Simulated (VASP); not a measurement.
# CsH: vacancies and antisites compared, part 7 of 11

Which native defect is cheapest in CsH, and how does that change with the growth condition? The start is a cell from a database of measured crystal structures.

VASP 6.6.1, plane waves and PAW; the level of theory is named at each step.

So far, formation energy of the neutral defect (eV): step 10 (this defect's formation energies, 53 atoms, defect vacancy …) 2.87.

The database entry behind the starting cell differs from later determinations by our own check (0.1 to 0.3 % short, probably kX units), so it need not match the best structure at ambient conditions.

## 11. Relaxing the defect, 53 atoms, spin collinear, charge 0

This step: PBEsol, spin-polarised, with small moments to start from; plane waves and PAW (Cs_sv, H) (VASP 6.6.1).

System of this step: Cs27H26. The cell holds 53 atoms: 27 Cs and 26 H. Its edges and angles: a = 13.214 Å, b = 13.214 Å, c = 13.214 Å, α = 60.0°, β = 60.0°, γ = 60.0°. It derives from CsH. Nearest the centre at fractional (0.167, 0.167, 0.167): Cs5 at 3.04 Å, Cs2 at 3.10 Å, Cs11 at 3.11 Å, Cs4 at 3.13 Å, Cs13 at 3.14 Å, Cs10 at 3.14 Å, H29 at 4.40 Å, H33 at 4.40 Å.

INCAR reads:

```
SYSTEM = Cs27H26
PREC = Normal
ENCUT = 300
EDIFF = 1E-05
NELM = 120
ISMEAR = 0
SIGMA = 0.05
LREAL = Auto
ALGO = Fast
GGA = PS
ISPIN = 2
MAGMOM = 0 0.6 0 0.6 0.6 0 0 0 0 0 0.6 0 0 0 0 0 0 0 0 0 0 0 0 0 0 0 0 0 0 0 0 0 0 0 0 0 0 0 0 0 0 0 0 0 0 0 0 0 0 0 0 0 0
LORBIT = 11
LWAVE = True
LCHARG = .TRUE.
NCORE = 8
IBRION = 2
NSW = 50
ISIF = 2
EDIFFG = -0.03
POTIM = 0.4
MAXMIX = 40
ISYM = 0
```

POSCAR reads:

```
Cs27H26
1.0
    0.0000000000      9.3435287496      9.3435287496
    9.3435287496      0.0000000000      9.3435287496
    9.3435287496      9.3435287496      0.0000000000
Cs H
27 26
Direct
    0.0000000000      0.0000000000      0.0000000000
    0.9995521400      0.0016088600      0.3320612800
    0.0000000000      0.0000000000      0.6666666700
    0.0010972400      0.3323687800      0.9969015600
    0.0013811600      0.3279518300      0.3312496800
    0.0000000000      0.3333333300      0.6666666700
    0.0000000000      0.6666666700      0.0000000000
    0.0000000000      0.6666666700      0.3333333300
    0.0000000000      0.6666666700      0.6666666700
    0.3344317300      0.9996086000      0.9974319500
    0.3343627400      0.9984593600      0.3316323100
    0.3333333300      0.0000000000      0.6666666700
    0.3354334900      0.3337503500      0.9974836800
    0.3333333300      0.3333333300      0.3333333300
    0.3333333300      0.3333333300      0.6666666700
    0.3333333300      0.6666666700      0.0000000000
    0.3333333300      0.6666666700      0.3333333300
    0.3333333300      0.6666666700      0.6666666700
    0.6666666700      0.0000000000      0.0000000000
    0.6666666700      0.0000000000      0.3333333300
    0.6666666700      0.0000000000      0.6666666700
    0.6666666700      0.3333333300      0.0000000000
    0.6666666700      0.3333333300      0.3333333300
    0.6666666700      0.3333333300      0.6666666700
    0.6666666700      0.6666666700      0.0000000000
    0.6666666700      0.6666666700      0.3333333300
    0.6666666700      0.6666666700      0.6666666700
    0.1666666700      0.1666666700      0.5000000000
    0.1666666700      0.1666666700      0.8333333300
    0.1666666700      0.5000000000      0.1666666700
    0.1666666700      0.5000000000      0.5000000000
    0.1666666700      0.5000000000      0.8333333300
    0.1666666700      0.8333333300      0.1666666700
    0.1666666700      0.8333333300      0.5000000000
    0.1666666700      0.8333333300      0.8333333300
    0.5000000000      0.1666666700      0.1666666700
    0.5000000000      0.1666666700      0.5000000000
    0.5000000000      0.1666666700      0.8333333300
    0.5000000000      0.5000000000      0.1666666700
    0.5000000000      0.5000000000      0.5000000000
    0.5000000000      0.5000000000      0.8333333300
    0.5000000000      0.8333333300      0.1666666700
    0.5000000000      0.8333333300      0.5000000000
    0.5000000000      0.8333333300      0.8333333300
    0.8333333300      0.1666666700      0.1666666700
    0.8333333300      0.1666666700      0.5000000000
    0.8333333300      0.1666666700      0.8333333300
    0.8333333300      0.5000000000      0.1666666700
    0.8333333300      0.5000000000      0.5000000000
    0.8333333300      0.5000000000      0.8333333300
    0.8333333300      0.8333333300      0.1666666700
    0.8333333300      0.8333333300      0.5000000000
    0.8333333300      0.8333333300      0.8333333300
```

KPOINTS reads:

```
Automatic mesh
0
Gamma
1 1 1
0 0 0
```

The projector-augmented-wave data sets are Cs_sv and H (PBE family, release 64).

Launch:

```bash
> mpirun -np 8 vasp_gam
```

Output:

```text
[... set-up lines as in an earlier step ...]
 entering main loop
       N       E                     dE             d eps       ncg     rms          rms(c)
DAV:   1     0.230240852292E+04    0.23024E+04   -0.87273E+04   648   0.938E+02
DAV:   2     0.193585634206E+03   -0.21088E+04   -0.20530E+04   926   0.223E+02
DAV:   3    -0.129826842432E+03   -0.32341E+03   -0.32247E+03   736   0.961E+01
DAV:   4    -0.139083139780E+03   -0.92563E+01   -0.92362E+01   728   0.195E+01
[...]
RMM:  15    -0.120245033273E+03    0.14619E-03   -0.43716E-04   667   0.307E-02    0.167E-02
RMM:  16    -0.120245037466E+03   -0.41932E-05   -0.14335E-04   577   0.161E-02    0.492E-03
RMM:  17    -0.120245035412E+03    0.20543E-05   -0.71118E-06   388   0.482E-03
   1 F= -.12024504E+03 E0= -.12024504E+03  d E =-.120245E+03  mag=     1.0000
[... from here on, the cycles between the ionic steps are left out ...]
   2 F= -.12025594E+03 E0= -.12025594E+03  d E =-.109032E-01  mag=     1.0000
   3 F= -.12028346E+03 E0= -.12028346E+03  d E =-.384232E-01  mag=     1.0000
   4 F= -.12031519E+03 E0= -.12031519E+03  d E =-.701582E-01  mag=     1.0001
   5 F= -.12027923E+03 E0= -.12027923E+03  d E =-.341922E-01  mag=     1.0000
   6 F= -.12031905E+03 E0= -.12031905E+03  d E =-.740110E-01  mag=     1.0000
   7 F= -.12032239E+03 E0= -.12032239E+03  d E =-.334231E-02  mag=     1.0000
   8 F= -.12032786E+03 E0= -.12032786E+03  d E =-.881432E-02  mag=     1.0000
[...]
reached required accuracy - stopping structural energy minimisation
 writing wavefunctions
```

Wall time 52 s (8 MPI ranks of AMD EPYC 9R45, shared host); peak memory 1.4 GiB; 6.7 min of CPU time.

OUTCAR, selected parts (step 11):

```text
  Total       -2.9865127     -2.9636836     -2.9612746      0.0043374     -0.0070528     -0.0061305
  in kB       -2.9330007     -2.9105807     -2.9082149      0.0042597     -0.0069264     -0.0060207
  external PRESSURE =      -2.9172655 kB  Pullay stress =       0.0000000 kB

 POSITION                                       TOTAL-FORCE (eV/Angst)
 -----------------------------------------------------------------------------------
      9.34357      0.00049      9.34397        -0.000289     -0.000109     -0.000026
     12.45237     12.45616     18.56603         0.000155     -0.004451      0.005533
      6.22770      6.22848      0.00085        -0.001299     -0.000404      0.001247
     12.44791     18.56111     12.45948         0.000347      0.004293     -0.002844
      6.32974     12.45534     12.45469         0.007586      0.000198     -0.001157
      9.34082     15.56505     12.45769         0.005889     -0.000455     -0.000149
      6.22601      0.00321      6.22630         0.000442     -0.002586      0.001162
      9.34330     12.45838     15.56634         0.003924     -0.002090     -0.001194
     12.45600     15.56614     15.57100        -0.000011     -0.002322     -0.004465
     18.55983     12.45429     12.45954         0.003239     -0.001488     -0.002832
     12.44947      6.34605     12.45723         0.002809     -0.002655     -0.001986
     15.56624      9.34395     12.45860        -0.005042      0.008072     -0.002200
     12.45162     12.45405      6.35238         0.001562      0.002456     -0.004290
      6.22485      6.22622      6.22439         0.002283      0.001538      0.004730
[...]
-----------------------------------------------------------------------------------
    total drift:                                0.011234      0.010019      0.010384

  FREE ENERGIE OF THE ION-ELECTRON SYSTEM (eV)
  ---------------------------------------------------
  free  energy   TOTEN  =      -120.3278607678 eV

  energy  without entropy=     -120.3278607678  energy(sigma->0) =     -120.32786077

 magnetization (x)
# of ion       s       p       d       tot
------------------------------------------
    1       -0.000  -0.000   0.001   0.000
    2        0.005   0.002   0.006   0.013
    3       -0.000  -0.000   0.001   0.000
    4        0.005   0.002   0.006   0.013
    5        0.005   0.002   0.006   0.013
    6        0.000  -0.000   0.001   0.001
    7       -0.000  -0.000   0.001   0.000
    8        0.000  -0.000   0.001   0.001
    9        0.000  -0.000   0.001   0.001
   10        0.005   0.002   0.006   0.013
   11        0.005   0.002   0.006   0.013
   12        0.000  -0.000   0.001   0.001
   13        0.005   0.002   0.006   0.013
[...]
--------------------------------------------------
tot          0.031   0.006   0.058   0.096

[... 2 parts as in an earlier step ...]

[... 2 further parts left out ...]
[key lines of the parts left out:]
E-fermi :   2.2857
```

The steps of the relaxation:

| step | energy less that of the first step (eV) | largest force (eV/Å) |
| --- | --- | --- |
| 1 | 0.0000 | 0.2665 |
| 2 | -0.0109 | 0.2554 |
| 3 | -0.0384 | 0.2019 |
| 4 | -0.0702 | 0.1103 |
| 5 | -0.0342 | 0.1408 |
| 6 | -0.0740 | 0.0508 |
| 7 | -0.0774 | 0.0390 |
| 8 | -0.0828 | 0.0198 |

The atoms that moved most (Å):

| atom | dx | dy | dz | length |
| --- | --- | --- | --- | --- |
| Cs5 | 0.170 | 0.004 | 0.034 | 0.174 |
| Cs2 | -0.009 | 0.014 | -0.132 | 0.133 |
| Cs11 | 0.022 | 0.123 | 0.004 | 0.125 |
| Cs4 | 0.028 | -0.107 | 0.000 | 0.111 |
| Cs13 | 0.013 | 0.000 | 0.100 | 0.101 |
| Cs10 | -0.100 | 0.010 | -0.005 | 0.100 |
| H49 | -0.026 | -0.001 | -0.001 | 0.026 |
| H29 | -0.012 | -0.008 | -0.001 | 0.015 |

Spin moment in the PAW sphere by element, in μB:

| element | atoms | mean | spread (r.m.s.) | least | largest |
| --- | --- | --- | --- | --- | --- |
| Cs | 27 | 0.0034 | 0.0052 | 0.0000 | 0.0130 |
| H | 26 | 0.0000 | 0.0012 | -0.0020 | 0.0010 |

The atoms nearest the centre:

| atom | distance (Å) | spin moment in the PAW sphere (μB) |
| --- | --- | --- |
| Cs5 | 3.22 | 0.0130 |
| Cs11 | 3.23 | 0.0130 |
| Cs2 | 3.24 | 0.0130 |
| Cs13 | 3.24 | 0.0130 |
| Cs4 | 3.24 | 0.0130 |
| Cs10 | 3.24 | 0.0130 |
| H28 | 4.40 | 0.0010 |
| H30 | 4.40 | 0.0010 |
| H48 | 4.41 | 0.0010 |
| H34 | 4.41 | 0.0010 |
| H36 | 4.41 | 0.0010 |
| H46 | 4.41 | 0.0010 |
| H45 | 4.41 | 0.0010 |
| H33 | 4.41 | 0.0010 |

The run ended after 8 ionic steps, 0.083 eV below its first step, once the forces on the free atoms met EDIFFG = -0.03.

The 6 first neighbours (Cs) lie 3.11 Å from the site in the perfect crystal and 3.23 Å on average after the relaxation (+3.8 %).

## 12. Partial density of one level, 53 atoms, spin collinear, charge 0

A level inside the host's gap should belong to the defect; its partial density shows whether it is localised there.

INCAR reads:

```
SYSTEM = Cs27H26
PREC = Normal
ENCUT = 300
EDIFF = 1E-05
NELM = 120
ISMEAR = 0
SIGMA = 0.05
LREAL = Auto
ALGO = Fast
GGA = PS
ISPIN = 2
MAGMOM = 0 0.6 0 0.6 0.6 0 0 0 0 0 0.6 0 0 0 0 0 0 0 0 0 0 0 0 0 0 0 0 0 0 0 0 0 0 0 0 0 0 0 0 0 0 0 0 0 0 0 0 0 0 0 0 0 0
LWAVE = .FALSE.
LCHARG = .FALSE.
ISYM = 0
ISTART = 1
LPARD = .TRUE.
IBAND = 135
KPUSE = 1
LSEPB = .FALSE.
LSEPK = .FALSE.
NBANDS = 162
```

POSCAR reads:

```
Cs27H26
1.0
    0.0000000000      9.3435287496      9.3435287496
    9.3435287496      0.0000000000      9.3435287496
    9.3435287496      9.3435287496      0.0000000000
Cs H
27 26
Direct
    0.0000482914      0.9999993312      0.0000045592
    0.9937262883      0.9933205933      0.3394059495
    0.0000872577      0.0000037348      0.6665215878
    0.9938792973      0.3396081156      0.9926413527
    0.9942863299      0.3386883605      0.3387583175
    0.9997245319      0.3335712082      0.6661393379
    0.0001874805      0.6661882785      0.0001559689
    0.9996985442      0.6663035975      0.3336718428
    0.9996835511      0.6668179448      0.6662976020
    0.3400212939      0.9934722535      0.9929113420
    0.3400111158      0.9932354706      0.3391806333
    0.3337234316      0.9996701727      0.6663214388
    0.3400650558      0.3398045302      0.9928415865
    0.3331591452      0.3330125824      0.3332083903
    0.3333701481      0.3331669805      0.6665850445
    0.3336567963      0.6666756341      0.9996176842
    0.3331135159      0.6671315423      0.3330640148
    0.3339095716      0.6668991042      0.6665546682
    0.6665577683      0.0001029940      0.9999274839
    0.6666430988      0.9997827912      0.3336308527
    0.6667733479      0.9996944657      0.6663030984
    0.6667463497      0.3336029897      0.9996692514
    0.6667276454      0.3332652309      0.3330413973
    0.6671787431      0.3338689827      0.6662909395
    0.6667660755      0.6663456497      0.9996753573
    0.6673201081      0.6661372723      0.3337923231
    0.6666803842      0.6666252131      0.6665530091
    0.1668318922      0.1662154792      0.5000130427
    0.1668164201      0.1664267516      0.8322798429
    0.1667084111      0.4999969370      0.1665401483
    0.1662754492      0.5001284768      0.5001226172
    0.1667400029      0.5005212739      0.8326174678
    0.1666899064      0.8328671137      0.1664601280
    0.1665593099      0.8330265584      0.5002359007
    0.1669995296      0.8331262112      0.8333298383
    0.5005624793      0.1665938071      0.1665028092
    0.5000926059      0.1662963623      0.5000711003
    0.5007948151      0.1665773813      0.8324970777
    0.5000040330      0.5001344988      0.1662770800
    0.5000807151      0.5002184783      0.5000822313
    0.4997316704      0.4997154964      0.8335325710
    0.5007561847      0.8325528696      0.1662621304
    0.4995094946      0.8337930219      0.4991690467
    0.4997419304      0.8334431276      0.8334772078
    0.8328652546      0.1667570055      0.1664053927
    0.8328385753      0.1662699830      0.5004166617
    0.8332213166      0.1670038654      0.8332837629
    0.8331613815      0.4999654425      0.1662613672
    0.8346070296      0.4986066024      0.4986105378
    0.8337744592      0.4995483635      0.8334225009
    0.8332131631      0.8332257376      0.1670104999
    0.8340186261      0.8339222991      0.4991662680
    0.8332520171      0.8331529517      0.8332815351
```

KPOINTS is that of step 11.

The run starts from files that an earlier step left in the folder.

Launch:

```bash
> mpirun -np 8 vasp_gam
```

Output:

```text
[banner, memory and clock lines left out]
running    8 mpi-ranks, on    1 nodes
 distrk:  each k-point on    8 cores,    1 groups
 distr:  one band on    1 cores,    8 groups

 POSCAR found type information on POSCAR CsH
 POSCAR found :  2 types and      53 ions
|                                                                             |
|           W    W    AA    RRRRR   N    N  II  N    N   GGGG   !!!           |
|           W    W   A  A   R    R  NN   N  II  NN   N  G    G  !!!           |
|           W    W  A    A  R    R  N N  N  II  N N  N  G       !!!           |
|           W WW W  AAAAAA  RRRRR   N  N N  II  N  N N  G  GGG   !            |
|           WW  WW  A    A  R   R   N   NN  II  N   NN  G    G                |
|           W    W  A    A  R    R  N    N  II  N    N   GGGG   !!!           |
|                                                                             |
|     For optimal performance we recommend to set                             |
|       NCORE = 2 up to number-of-cores-per-socket                            |
|     NCORE specifies how many cores store one orbital (NPAR=cpu/NCORE).      |
|     This setting can greatly improve the performance of VASP for DFT.       |
|     The default, NCORE=1 might be grossly inefficient on modern             |
|     multi-core architectures or massively parallel machines. Do your [...]  |
|     Unfortunately you need to use the default for GW and RPA                |
|     calculations (for HF NCORE is supported but not extensively tested      |
|     yet).                                                                   |
|                                                                             |

|                                                                             |
|               ----> ADVICE to this user running VASP <----                  |
|                                                                             |
|     You enforced a specific xc type in the INCAR file but a different       |
|     [... a line on the potential file left out ...]
|     I HOPE YOU KNOW WHAT YOU ARE DOING!                                     |
|                                                                             |

 LDA part: xc-table for (Slater+PW92), standard interpolation
|                                                                             |
|           W    W    AA    RRRRR   N    N  II  N    N   GGGG   !!!           |
|           W    W   A  A   R    R  NN   N  II  NN   N  G    G  !!!           |
|           W    W  A    A  R    R  N N  N  II  N N  N  G       !!!           |
|           W WW W  AAAAAA  RRRRR   N  N N  II  N  N N  G  GGG   !            |
|           WW  WW  A    A  R   R   N   NN  II  N   NN  G    G                |
|           W    W  A    A  R    R  N    N  II  N    N   GGGG   !!!           |
|                                                                             |
|     The number of bands has been changed from the values supplied in [...]  |
|     The orbitals not found in the WAVECAR file will be initialized with     |
|     random numbers, which is usually adequate. For correlated               |
|     calculations, however, you should redo the groundstate calculation.     |
|     I found NBANDS = 162. Now, NBANDS = 168.                                |
|                                                                             |

 found WAVECAR, reading the header
  number of bands has changed, file:   162 present:   168
  trying to continue reading WAVECAR, but it might fail
 POSCAR, INCAR and KPOINTS ok, starting setup
 FFT: planning ... GRIDC
 FFT: planning ... GRID_SOFT
 FFT: planning ... GRID
 reading WAVECAR
 random initialization beyond band          162
 the WAVECAR file was read successfully
Calculating partial charge density.
NBMOD not found, set to   1
Use   1 KPOINTS:           1

*****************************************************
* Parameters from pardens
*****************************************************

NBMOD is set to   1
Selected bands:   135
Selected all k-points to calculate charge density.
k-point no.    1; bands inside the range    1
 135
Finished calculating partial charge density.
VASP will stop now.
```

Run time: 5 s. Hardware: 8 MPI ranks; 35 s of CPU time.

Parts of OUTCAR (step 12):

```text
   k-points           NKPTS =      1   k-points in BZ     NKDIM =      1   number of bands    NBANDS=    168

   NELECT =     269.0000    total number of electrons

[... 4 parts as in an earlier step ...]

[... 2 further parts left out ...]
```

Partial charge density in the ac plane at fractional y = 0.167, through the centre, with atoms of H within 0.45 Å of it. It is the smooth field of the valence electrons, not physical close to the nuclei.

Values in units of 1e-2 Å⁻³, 13 rows by 16 columns, each cell a mean:
```
0.0 0.1 0.2 0.5 0.6 0.4 0.2 0.0 0.0 0.0 0.0 0.0 0.0 0.0 0.0 0.0
0.0 0.0 0.1 0.0 0.1 0.1 0.0 0.1 0.1 0.0 0.0 0.0 0.0 0.0 0.0 0.0
0.0 0.1 0.3 0.2 0.0 0.0 0.0 0.1 0.3 0.2 0.1 0.0 0.0 0.0 0.0 0.0
0.0 0.2 0.2 0.2 0.1 0.0 0.0 0.0 0.1 0.2 0.2 0.1 0.0 0.0 0.0 0.0
0.0 0.1 0.2 0.2 0.1 0.0 0.0 0.0 0.0 0.1 0.2 0.2 0.1 0.0 0.0 0.0
0.0 0.1 0.2 0.2 0.1 0.0 0.0 0.0 0.0 0.0 0.1 0.2 0.2 0.1 0.0 0.0
0.0 0.0 0.2 0.2 0.0 0.0 0.0 0.0 0.0 0.0 0.0 0.0 0.1 0.3 0.0 0.0
0.2 0.2 0.1 0.0 0.0 0.0 0.0 0.0 0.0 0.0 0.0 0.0 0.0 0.0 0.0 0.1
1.0 1.2 0.9 0.4 0.1 0.0 0.0 0.0 0.0 0.0 0.0 0.0 0.0 0.0 0.1 0.4
1.8 2.7 2.7 1.9 0.7 0.2 0.0 0.0 0.1 0.1 0.1 0.1 0.0 0.0 0.1 0.6
1.6 3.1 3.8 3.4 2.0 0.7 0.1 0.1 0.3 0.2 0.2 0.2 0.2 0.2 0.0 0.4
0.7 2.0 3.2 3.4 2.7 1.2 0.3 0.0 0.1 0.1 0.2 0.2 0.2 0.1 0.0 0.1
0.1 0.6 1.4 2.0 1.9 1.1 0.3 0.1 0.0 0.0 0.0 0.1 0.1 0.0 0.0 0.0
```
Columns run along a (13.2 Å), rows up along c (13.2 Å). Atoms in or near the plane, at fractional coordinates: H at (0.17, 0.50), H at (0.17, 0.83), H at (0.50, 0.17), H at (0.50, 0.50), H at (0.50, 0.83), H at (0.83, 0.17), H at (0.83, 0.50), H at (0.83, 0.83).

[end of part 7 of 11]

[Lines on the potential files, build, host, timing and source positions are cut from VASP's logs without a mark.]

[Logs are printed without paths, hosts, clocks, repeated set-up lines and the standing remarks that a program may print on its own settings, such as how far it seeks lower states.]

[Hosts, paths, dates, database ids (printed as entryN), source tags and the programs' standing remarks are cut or masked in the printed files.]

[In band tables of VASP the shares of atoms and orbitals are scaled to a sum of 1 inside the atoms' spheres.]

[Runs that stopped without an error message from VASP are left out.]
